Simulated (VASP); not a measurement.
# MgO (F-43m) in VASP: relaxation of cell and atoms with LDA

Aim: the relaxation of cell and atoms of MgO with LDA.

Everything below comes from runs of VASP 6.6.1. Logs are shortened: lines on timing, memory, paths and dates and some standing lists are left out, and cuts for length are marked.

### Step 1. The cell of the first run

The structure is cubic, space group F-43m (No. 216). Conventional cell: a = 4.612 Å, b = 4.612 Å, c = 4.612 Å, α = 90.00°, β = 90.00°, γ = 90.00°. Mg (site symmetry -43m) has 4 O at 2.00 Å within 2.6 Å. Within 2.6 Å of O (site symmetry -43m) lie 4 Mg at 2.00 Å.

### Step 2. Relaxation of cell and atoms, LDA

File INCAR:

```
SYSTEM = MgO
PREC = Accurate ; ENCUT = 600
EDIFF = 1E-7 ; ISMEAR = -1
SIGMA = 0.02 ; LREAL = .FALSE.
LASPH = .TRUE. ; NELM = 120
ALGO = Normal ; ISIF = 3
LWAVE = .FALSE. ; LCHARG = .FALSE.
GGA = CA ; IBRION = 2
NSW = 80 ; EDIFFG = -0.005
GGA_COMPAT = .FALSE. ; NELMIN = 4
```

File KPOINTS:

```
Automatic mesh
0
G
  8 8 8
  0 0 0
```

File POSCAR:

```
MgO
1.0
    0.0000000000      2.3060412418      2.3060412418
    2.3060412418      0.0000000000      2.3060412418
    2.3060412418      2.3060412418      0.0000000000
Mg O
1 1
Direct
    0.0000000000      0.0000000000      0.0000000000
    0.2500000000      0.2500000000      0.2500000000
```

Potentials or basis: VASP PAW LDA potentials, release 64 (Mg_sv, O).

Command:

```bash
$ cat potpaw_LDA.64/Mg_sv/POTCAR potpaw_LDA.64/O/POTCAR > POTCAR
$ mpirun -np 1 vasp_std > vasp.out
```

OUTCAR:

```text
SYSTEM = MgO
   PREC = Accurate
   ENCUT = 600
   EDIFF = 1E-7
   ISMEAR = -1
   LREAL = .FALSE.
   LASPH = .TRUE.
   NELM = 120
   ISIF = 3
   GGA = CA
   IBRION = 2
   NSW = 80
   EDIFFG = -0.005
   NELMIN = 4

 ion  position               nearest neighbor table
   1  0.000  0.000  0.000-   2 2.00   2 2.00   2 2.00   2 2.00
   2  0.250  0.250  0.250-   1 2.00   1 2.00   1 2.00   1 2.00

  LATTYP: Found a face centered cubic cell.
 ALAT       =     4.6120824836

  Lattice vectors:

 A1 = (   0.0000000000,   2.3060412418,   2.3060412418)
 A2 = (   2.3060412418,   0.0000000000,   2.3060412418)
 A3 = (   2.3060412418,   2.3060412418,   0.0000000000)

Analysis of symmetry for initial positions (statically):
=====================================================================
 Subroutine PRICEL returns:
 Original cell was already a primitive cell.

 Routine SETGRP: Setting up the symmetry group for a
 face centered cubic supercell.

 Subroutine GETGRP returns: Found 24 space group operations
 (whereof 24 operations were pure point group operations)
 out of a pool of 48 trial point group operations.

The static configuration has the point symmetry T_d .

Analysis of symmetry for dynamics (positions and initial velocities):
=====================================================================
 Subroutine PRICEL returns:
 Original cell was already a primitive cell.

 Routine SETGRP: Setting up the symmetry group for a
 face centered cubic supercell.

 Subroutine GETGRP returns: Found 24 space group operations
 (whereof 24 operations were pure point group operations)
 out of a pool of 48 trial point group operations.

The dynamic configuration has the point symmetry T_d .

 Subroutine INISYM returns: Found 24 space group operations
 (whereof 24 operations are pure point group operations),
 and found     1 'primitive' translations

----------------------------------------------------------------------------------------

                                     Primitive cell

  volume of cell :      24.5263

  direct lattice vectors                    reciprocal lattice vectors
     0.000000000  2.306041242  2.306041242    -0.216821794  0.216821794  0.216821794
     2.306041242  0.000000000  2.306041242     0.216821794 -0.216821794  0.216821794
     2.306041242  2.306041242  0.000000000     0.216821794  0.216821794 -0.216821794

  length of vectors
     3.261234800  3.261234800  3.261234800     0.375546364  0.375546364  0.375546364

  position of ions in fractional coordinates (direct lattice)
     0.000000000  0.000000000  0.000000000
     0.250000000  0.250000000  0.250000000

  ion indices of the primitive-cell ions
   primitive index   ion index
                 1           1
                 2           2

----------------------------------------------------------------------------------------

 KPOINTS: Automatic mesh

Automatic generation of k-mesh.
 Grid dimensions read from file:
 generate k-points for:    8    8    8

 Generating k-lattice:

  Cartesian coordinates                     Fractional coordinates (reciprocal lattice)
    -0.027102724  0.027102724  0.027102724     0.125000000  0.000000000  0.000000000
     0.027102724 -0.027102724  0.027102724     0.000000000  0.125000000  0.000000000
     0.027102724  0.027102724 -0.027102724     0.000000000  0.000000000  0.125000000

  Length of vectors
     0.046943296  0.046943296  0.046943296

  Shift w.r.t. Gamma in fractional coordinates (k-lattice)
     0.000000000  0.000000000  0.000000000

 Subroutine IBZKPT returns following result:
 ===========================================

 Found     29 irreducible k-points:

 Following reciprocal coordinates:
            Coordinates               Weight
  0.000000  0.000000  0.000000      1.000000
  0.125000  0.000000  0.000000      8.000000
  0.250000  0.000000  0.000000      8.000000
  0.375000  0.000000  0.000000      8.000000
  0.500000  0.000000  0.000000      4.000000
  0.125000  0.125000  0.000000      6.000000
[... 16 lines left out ...]
  0.500000  0.250000  0.125000     48.000000
 -0.375000  0.250000  0.125000     24.000000
 [... further k-points ...]
   k-points           NKPTS =     29   k-points in BZ     NKDIM =     29   number of bands    NBANDS=     12
   number of dos      NEDOS =    301   number of ions     NIONS =      2
   total plane-waves  NPLWV =  21952
   dimension x,y,z NGX =    28 NGY =   28 NGZ =   28
   dimension x,y,z NGXF=    56 NGYF=   56 NGZF=   56
   ions per type =               1   1
   NGX,Y,Z   is equivalent  to a cutoff of  14.27, 14.27, 14.27 a.u.
   NGXF,Y,Z  is equivalent  to a cutoff of  28.55, 28.55, 28.55 a.u.
 SYSTEM =  MgO
   PREC   = accura    normal or accurate (medium, high low for compatibility)
   ISTART =      0    job   : 0-new  1-cont  2-samecut
   ICHARG =      2    charge: 1-file 2-atom 10-const
   ISPIN  =      1    spin polarized calculation?
   LNONCOLLINEAR =      F non collinear calculations
   LSORBIT =      F    spin-orbit coupling
   LASPH  =      T    aspherical Exc in radial PAW
   ENCUT  =  600.0 eV  44.10 Ry    6.64 a.u.   6.51  6.51  6.51*2*pi/ulx,y,z
   NELM   =    120;   NELMIN=  4; NELMDL= -5     # of ELM steps
   EDIFF  = 0.1E-06   stopping-criterion for ELM
   LREAL  =      F    real-space projection
   EDIFFG = -.5E-02   stopping-criterion for IOM
   NSW    =     80    number of steps for IOM
   IBRION =      2    ionic relax: 0-MD 1-quasi-New 2-CG
   NFREE  =      1    steps in history (QN), initial steepest desc. (CG)
   ISIF   =      3    stress and relaxation
   ISYM   =      2    0-nonsym 1-usesym 2-fastsym
   POTIM  = 0.5000    time-step for ionic-motion
   TEBEG  =    0.0;   TEEND  =   0.0 temperature during run
   PSTRESS=    0.0 pullay stress
   NELECT =      16.0000    total number of electrons
   NUPDOWN=      -1.0000    fix difference up-down
   EMIN   =  10.00;   EMAX   =-10.00  energy-range for DOS
   EFERMI =   0.00;   METHOD = LEGACY
   ISMEAR =    -1;   SIGMA  =   0.02  broadening in eV -4-tet -1-fermi 0-gaus
   EFERMI_NEDOS =   21; number of points for ismear=-14 and -15
   IALGO  =     38    algorithm
   IMIX   =      4    mixing-type and parameters
     AMIX     =   0.40;   BMIX     =  1.00
     AMIX_MAG =   1.60;   BMIX_MAG =  1.00
  volume/ion in A,a.u.               =      12.26        82.76
  Fermi-wavevector in a.u.,A,eV,Ry     =   1.419835  2.683098 27.428397  2.015930
  Thomas-Fermi vector in A             =   2.540813
   LORBIT       =      0    0 simple, 1 ext, 2 COOP (PROOUT), +10 PAW based schemes
   GGA     = CA    functional components
   LHFCALC =     F    Hartree Fock is set to
   AEXX    =    0.0000 exact exchange contribution
   IVDW    =     0    specifies the selected vdW correction
   LEPSILON=     F    determine dielectric tensor
   LRPA    =     F    only Hartree local field effects (RPA)
 conjugate gradient relaxation of ions
 non-spin polarized calculation
  energy-cutoff  :      600.00
  volume of cell :       24.53
 maximum number of plane-waves:       869
 NGX is ok and might be reduce to    28
   NGX = 13   NGY = 13   NGZ = 13

--------------------------------------- Ionic step        1  -------------------------------------------

 number of electron      16.0000010 magnetization

 Free energy of the ion-electron system (eV)
  ---------------------------------------------------
  ext. energy  EPLUGINS =         0.00000000
  ---------------------------------------------------
  free energy    TOTEN  =       -12.86385105 eV

  energy without entropy =      -12.86385105  energy(sigma->0) =      -12.86385105

 E-fermi :   0.5901     XC(G=0): -10.3667

 val. band max:        0.0624292821   @ k =   0.0000   0.0000   0.0000
 cond. band min:       3.4512158435   @ k =   0.0000   0.0000   0.0000
 fundamental gap:      3.3887865613
 Fermi energy:         0.5900638881

 k-point     1 :       0.0000    0.0000    0.0000
  band No.  band energies     occupation
      1     -70.6396      2.00000
      2     -38.1304      2.00000
      3     -38.1304      2.00000
      4     -38.1304      2.00000
      5     -15.4378      2.00000
      6       0.0624      2.00000
      7       0.0624      2.00000
      8       0.0624      2.00000
      9       3.4512      0.00000
     10      16.2376      0.00000
     11      16.2376      0.00000
     12      16.2376      0.00000

 k-point     2 :       0.1250    0.0000    0.0000
  band No.  band energies     occupation
      1     -70.6390      2.00000
      2     -38.1357      2.00000
      3     -38.1310      2.00000
      4     -38.1310      2.00000
      5     -15.3448      2.00000
      6      -0.6279      2.00000
      7       0.0349      2.00000
      8       0.0349      2.00000
      9       4.2653      0.00000
     10      14.9859      0.00000
     11      16.1823      0.00000
     12      16.1823      0.00000
[... 388 lines left out ...]
 POSITION                                       TOTAL-FORCE (eV/Angst)
 -----------------------------------------------------------------------------------
      4.49515      4.49515      4.49515        -0.000000     -0.000000     -0.000000
      1.12379      1.12379      1.12379         0.000000      0.000000      0.000000
 -----------------------------------------------------------------------------------
    total drift:                               -0.000000     -0.000000      0.000000

  FREE ENERGIE OF THE ION-ELECTRON SYSTEM (eV)
  ---------------------------------------------------
  free  energy   TOTEN  =       -12.8939182084 eV

  energy  without entropy=      -12.8939182084  energy(sigma->0) =      -12.89391821

--------------------------------------- Ionic step        3  -------------------------------------------

 number of electron      15.9999992 magnetization

 Free energy of the ion-electron system (eV)
  ---------------------------------------------------
  ext. energy  EPLUGINS =         0.00000000
  ---------------------------------------------------
  free energy    TOTEN  =       -12.89642097 eV

  energy without entropy =      -12.89642097  energy(sigma->0) =      -12.89642097

 E-fermi :   0.7992     XC(G=0): -10.6494

 val. band max:        0.3596428281   @ k =   0.0000   0.0000   0.0000
 cond. band min:       4.0920372394   @ k =   0.0000   0.0000   0.0000
 fundamental gap:      3.7323944113
 Fermi energy:         0.7991873199

 k-point     1 :       0.0000    0.0000    0.0000
  band No.  band energies     occupation
      1     -70.0722      2.00000
      2     -37.5612      2.00000
      3     -37.5612      2.00000
      4     -37.5612      2.00000
      5     -15.3164      2.00000
      6       0.3596      2.00000
      7       0.3596      2.00000
      8       0.3596      2.00000
      9       4.0920      0.00000
     10      17.1944      0.00000
     11      17.1944      0.00000
     12      17.1944      0.00000

 k-point     2 :       0.1250    0.0000    0.0000
  band No.  band energies     occupation
      1     -70.0716      2.00000
      2     -37.5681      2.00000
      3     -37.5619      2.00000
      4     -37.5619      2.00000
      5     -15.2111      2.00000
      6      -0.3513      2.00000
      7       0.3321      2.00000
      8       0.3321      2.00000
      9       4.9186      0.00000
     10      15.8940      0.00000
     11      17.1150      0.00000
     12      17.1150      0.00000
[... 352 lines left out ...]
 POSITION                                       TOTAL-FORCE (eV/Angst)
 -----------------------------------------------------------------------------------
      0.00000      0.00000      0.00000         0.000000     -0.000000     -0.000000
      1.12990      1.12990      1.12990        -0.000000      0.000000      0.000000
 -----------------------------------------------------------------------------------
    total drift:                               -0.000000     -0.000000      0.000000

  FREE ENERGIE OF THE ION-ELECTRON SYSTEM (eV)
  ---------------------------------------------------
  free  energy   TOTEN  =       -12.8964209682 eV

  energy  without entropy=      -12.8964209682  energy(sigma->0) =      -12.89642097

 reached required accuracy - stopping structural energy minimisation
```

It used 52 s of CPU time on 1 thread of AMD EPYC 7R13 Processor (Zen 3), with other jobs on the host.

Results:

| Item | Value |
| --- | --- |
| Free energy | -12.8964 eV |
| Relaxed volume | 11.54 Å³/atom |
| Relaxed cell | a = 3.196 Å, b = 3.196 Å, c = 3.196 Å, α = 60.00°, β = 60.00°, γ = 60.00° |
| Space group after relaxing (to 0.05 Å) | F-43m (No. 216) |
| Energy gained by relaxing | 16.3 meV/atom |
| Ionic steps | 3 |
| Pressure after relaxing | 0.0 GPa |
| Band gap on the k mesh | 3.73 eV, direct |

Step by step:
| step | energy change (eV) | largest force (eV/Å) | pressure (GPa) | volume (Å³) |
| --- | --- | --- | --- | --- |
| 1 | 0.0000 | 0.0000 | -6.87 | 24.53 |
| 2 | -0.0301 | 0.0000 | 2.17 | 22.71 |
| 3 | -0.0326 | 0.0000 | 0.01 | 23.08 |

Final structure:
```
Mg O
1.0
     0.00000    2.25980    2.25980
     2.25980    0.00000    2.25980
     2.25980    2.25980    0.00000
Mg O
1 1
Cartesian
  0.0000 0.0000 0.0000
  1.1299 1.1299 1.1299
```

Levels at points of the mesh, in eV from the valence-band top:
```csv
k point,band 5,band 6,band 7,band 8,band 9,band 10,band 11,band 12
"(0.00, 0.00, 0.00)",-15.68,0.00,0.00,0.00,3.73,16.83,16.83,16.83
"(0.50, 0.00, 0.00)",-14.90,-3.16,-0.18,-0.18,8.83,9.78,14.59,14.59
"(0.50, 0.50, 0.00)",-14.67,-2.62,-0.76,-0.76,6.15,11.49,14.32,16.75
```

Caveat: the cutoff is under 1.25 times the usual one of these potentials, so pressure, stress and relaxed cells hold a basis-set (Pulay) error. LDA gaps usually lie below the measured ones, often by a third to a half.

A second look at the settings:

A setting needs another look in the VASP run above. ENCUT = 600 eV leaves little margin over the default cutoff (ENMAX) of the Mg_sv potential. An incomplete basis shows most in the stress, where it acts as a false pressure (Pulay stress), and so also in a relaxed cell. The usual choice for stresses is about 1.3 times the largest ENMAX.

The run was repeated with this line in the INCAR, all else as before:

```
ENCUT = 650
```

|  | first run | second run |
| --- | --- | --- |
| relaxed volume per atom (Å³) | 11.54 | 11.52 |
| relaxed length of the first cell vector (Å) | 3.196 | 3.194 |
| gap on the k mesh (eV) | 3.73 | 3.74 |

Here the values hardly move, which could only be known by checking.

Both runs used VASP 6.6.1, the later one in a build with local bug fixes that don't change this comparison. The second took 14 s on one core of an Intel Xeon 6975P-C, on a shared host.
